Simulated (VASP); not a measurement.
A run of VASP 6.6.1 is set up as follows.

Contents of INCAR:

```
SYSTEM = Si2W
ALGO     = Fast           ! electronic algorithm
EDIFF    = 1E-7           ! SCF threshold, eV
EDIFFG   = -0.002         ! ionic threshold
ENCUT    = 200            ! plane-wave cutoff, eV
GGA      = PE             ! functional
IBRION   = 2              ! ionic algorithm
ISIF     = 3              ! what is computed and relaxed
ISMEAR   = 0              ! smearing method
LASPH    = .True.         ! aspherical terms in the spheres
LCHARG   = .False.        ! write CHGCAR
LREAL    = .False.        ! projectors in reciprocal space
LWAVE    = .False.        ! write WAVECAR
NELM     = 80             ! most SCF steps
NSW      = 80             ! ionic steps
PREC     = Accurate       ! precision mode
SIGMA    = 0.1            ! smearing width, eV
```

KPOINTS

```
k-points
0
Gamma
  18 18 18
  0 0 0
```

Contents of POSCAR:

```
Si2W                                    
1.0
   -1.6069577456      1.6069577456      3.9183070934
    1.6069577456     -1.6069577456      3.9183070934
    1.6069577456      1.6069577456     -3.9183070934
  Si              W             
     2     1
Direct
     0.3343506142011238    0.3343506142011238    0.0000000000000000
     0.6656493857988762    0.6656493857988762    0.0000000000000000
     0.0000000000000000    0.0000000000000000    0.0000000000000000
```

Potentials or basis: VASP PAW PBE potentials, recommended.

Launch:

```bash
$ cat potpaw_PBE.64/Si/POTCAR potpaw_PBE.64/W_sv/POTCAR > POTCAR
$ mpirun -np 1 vasp_std > vasp.out
```

(1) Estimate the relaxed cell.

(2) Predict the space group after relaxing.

(3) Predict the relaxed volume.

## Answers

(1) a = 4.530 Å, b = 4.530 Å, c = 4.530 Å, α = 138.44°, β = 138.44°, γ = 60.23°.

(2) I4/mmm (No. 139).

(3) 13.49 Å³/atom.

Timing: the PBE cell relaxation behind this (3 atoms in its input) needed 79 s on one MPI rank of Intel Xeon Platinum 8488C (Sapphire Rapids). The host was shared with other jobs.

Refining the calculation:

There is a fault in the input of the VASP run above. ENCUT = 200 eV lies below the default cutoff (ENMAX) of the Si potential. An incomplete basis shows most in the stress, where it acts as a false pressure (Pulay stress), and so also in a relaxed cell. The usual choice for stresses is about 1.3 times the largest ENMAX.

So the calculation was run again with this line in the INCAR, and nothing else changed:

```
ENCUT = 320
```

|  | first run | second run |
| --- | --- | --- |
| relaxed volume per atom (Å³) | 13.49 | 13.65 |
| relaxed length of the first cell vector (Å) | 4.530 | 4.546 |

With the change the relaxed volume per atom grows by 0.16 Å³ (1.2 %). As far as this setting goes, the second run's values are the better ones. The other settings and the input cell are as before, and weren't tested.

Both runs used VASP 6.6.1, the later one in a build with local bug fixes that don't change this comparison. The second took 5.3 min on one core of an Intel Xeon 6975P-C, on a shared host.
